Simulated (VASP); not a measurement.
# GaAs: GW0, energies updated in G on PBE, by spin-orbit coupling

GaAs, F-43m (no. 216), 2 atoms in the cell.

| Spin-orbit coupling | Quasiparticle gap on the mesh (eV) | Gap of the starting point on the mesh (eV) | Quasiparticle gap at the zone centre (eV) | Starting gap at the zone centre (eV) | Correction of the gap between the band edges on the mesh (eV) | Time (s) |
|---|---|---|---|---|---|---|
| no | 1.58 | 0.49 | 1.58 | 0.49 | 1.09 | 24 |
| yes | 1.47 | 0.38 | 1.47 | 0.38 | 1.09 | 136 |

Limits: the mesh is coarse: neither the gap nor the screening is converged.

## Input of the first row

INCAR.step1:
```
PREC = Accurate
ENCUT = 500
ISMEAR = 0
SIGMA = 0.05
LASPH = T
LREAL = F
GGA = PE
ALGO = Normal
EDIFF = 1E-8
NELM = 150
LWAVE = T
LCHARG = F
KPAR = 4
```

INCAR.step2, as INCAR.step1 but for:
```
- ALGO = Normal
- NELM = 150
+ ALGO = Exact
+ NELM = 1
+ ISTART = 1
+ NBANDS = 128
+ LOPTICS = T
```

INCAR.step3:
```
PREC = Accurate
ENCUT = 500
ISMEAR = 0
SIGMA = 0.05
LASPH = T
LREAL = F
GGA = PE
ALGO = EVGW0
NBANDS = 128
NBANDSGW = 13
ENCUTGW = 130
NOMEGA = 48
PRECFOCK = Fast
ISTART = 1
LWAVE = F
LCHARG = F
NELMGW = 3
KPAR = 4
```

KPOINTS:
```
k-points
0
Gamma
  3 3 3
```

POSCAR:
```
GaAs
1.0
    0.0000000000      2.8268500000      2.8268500000
    2.8268500000      0.0000000000      2.8268500000
    2.8268500000      2.8268500000      0.0000000000
As Ga
1 1
Direct
    0.7500000000      0.7500000000      0.7500000000
    0.0000000000      0.0000000000      0.0000000000
```

Commands (each step's output is kept before the next begins):
```
cat potpaw_PBE.64/As_GW/POTCAR potpaw_PBE.64/Ga_d_GW/POTCAR > POTCAR
cp INCAR.step1 INCAR
mpirun -np 4 vasp_std > vasp.out
cp INCAR.step2 INCAR
mpirun -np 4 vasp_std > vasp.out
cp INCAR.step3 INCAR
mpirun -np 4 vasp_std > vasp.out
```

Changes of the last row against the first:
```
(step 1)
+ LSORBIT = True
+ GGA_COMPAT = False
+ MAGMOM = 0 0 0 0 0 0
(step 2)
- NBANDS = 128
+ LSORBIT = True
+ GGA_COMPAT = False
+ MAGMOM = 0 0 0 0 0 0
+ NBANDS = 260
(step 3)
- NBANDS = 128
- NBANDSGW = 13
+ LSORBIT = True
+ GGA_COMPAT = False
+ MAGMOM = 0 0 0 0 0 0
+ NBANDS = 260
+ NBANDSGW = 26
- vasp_std
+ vasp_ncl
```

VASP 6.6.1 took 24 s on 4 cores (Intel Xeon Platinum 8559C (Emerald Rapids)), a shared host.

Checking the settings:

The output of the VASP runs behind these results holds a warning:

```
Automatic setting of frequency mesh for GW failed. Frequency mesh
properly not suitable for determining QP energies. Consider
increasing number of kpoints.
```

The frequency grid is too coarse. The warning speaks of k-points, but it appears when OMEGAMAX/NOMEGA is more than about half the Kohn–Sham gap, and a denser frequency grid ends it on the same k mesh.

The runs in the next table were repeated with the change shown and all else as before, and then once more to test whether that is enough. The warning no longer appears. Rows with the same label are different runs.

| run | change | quantity | first run | second run | third run |
| --- | --- | --- | --- | --- | --- |
| GaAs, PBE, 3×3×3 mesh | NOMEGA 48 → 176, OMEGAMAX default → 30, then NOMEGA 272 | quasiparticle gap (eV) | 1.47 | 1.43 | 1.43 |
| GaAs, PBE, 3×3×3 mesh | NOMEGA 48 → 144, OMEGAMAX default → 30, then NOMEGA 240 | quasiparticle gap (eV) | 1.58 | 1.55 | 1.53 |

The first change moves the values by up to 0.04 eV, and the next by up to 0.02 eV, which is a guide to the uncertainty that this setting still leaves. The k mesh, the bands and the response cutoff are unchanged, so this says nothing about their convergence.

All runs used VASP 6.6.1, the later ones in a build with local bug fixes that don't change this comparison. The second runs took 68 s to 11 min each on one core of an Intel Xeon, on a shared host.
